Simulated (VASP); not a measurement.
Set up this calculation in VASP 6.6.1, as the native input.

| Quantity | Value |
| --- | --- |
| Task | relaxation of cell and atoms |
| Functional | PBE |
| Potentials or basis | VASP PAW PBE potentials, release 64 (P) |
| Cutoff | 600 eV |
| k mesh | 12 × 12 × 1 |
| Occupations | fermi-dirac, width 0.02 eV |
| Spin | no spin polarisation |
| Dipole correction | yes |
| Further INCAR settings | ALGO = Normal; EDIFF = 1e-06; IBRION = 2; EDIFFG = -0.005; NSW = 80; ISIF = 3 |

The structure of P lies in POSCAR:

```
P
1.0
    3.1002073000      0.0000000000      0.0000000000
   -1.5501036500      2.6848582788      0.0000000000
    0.0000000000      0.0000000000     17.0000000000
P
2
Direct
    0.3333333333      0.6666666667      0.5000000000
    0.6666666667      0.3333333333      0.5691729824
```

One way to write it, as run:

INCAR

```
SYSTEM = P
PREC = Accurate ; ENCUT = 600
EDIFF = 1E-6 ; ISMEAR = -1
SIGMA = 0.02 ; LREAL = .False.
LASPH = .True. ; NELM = 100
ALGO = Normal ; ISIF = 3
LWAVE = .False. ; LCHARG = .False.
LDIPOL = .True. ; IDIPOL = 3
DIPOL = 0.5 0.5 0.535 ; GGA = PE
IBRION = 2 ; NSW = 80
EDIFFG = -0.005
```

KPOINTS

```
Automatic mesh
0
Gamma
  12 12 1
  0 0 0
```

Potentials or basis: VASP PAW PBE potentials, release 64 (P).

Launch:

```sh
$ cat potpaw_PBE.64/P/POTCAR > POTCAR
$ mpirun -np 1 vasp_std > vasp.out
```

Results of the run:

```yaml
Relaxed_cell: a = 3.277 Å, b = 3.277 Å, c = 17.173 Å, α = 90.00°, β = 90.00°, γ = 120.00°
Space_group_after_relaxing_to_0.1_Å: P-3m1 (No. 164)
Energy_gained_by_relaxing: 134.2 meV/atom
Ionic_steps: 11
Band_gap_on_the_k_mesh: 1.96 eV (least direct gap 2.22 eV)
```

Caveat: the relaxation moved the vacuum too, so the length across it says nothing of the material.

It took 2.3 min on 1 thread of Intel(R) Xeon(R) 6975P-C (Granite Rapids), on a shared host, peak memory 0.31 GiB.

Refining the calculation:

There is a fault in the input of the VASP run above. ISIF = 3 relaxes the whole cell, including the vector across the vacuum. That length has no physical value to relax to, so the relaxed volume means nothing, and if the vacuum shrinks the periodic images begin to interact. Only the in-plane vectors should relax.

The run was repeated with this line in the INCAR, and nothing else changed:

```
LATTICE_CONSTRAINTS = .TRUE. .TRUE. .FALSE.
```

|  | first run | second run |
| --- | --- | --- |
| length of the vector across the vacuum (Å) | 17.173 | 17.000 |
| relaxed length of the first cell vector (Å) | 3.277 | 3.277 |
| relaxed length of the second cell vector (Å) | 3.277 | 3.277 |
| gap on the k mesh (eV) | 1.96 | 1.96 |

The first run's third vector and volume are artefacts of the relaxation. The in-plane vectors agree to 0.002 Å, so those stand.

Both runs used VASP 6.6.1, the later one in a build with local bug fixes that don't change this comparison. The second took 177 s on one core of an Intel Xeon Platinum 8259CL, on a shared host.
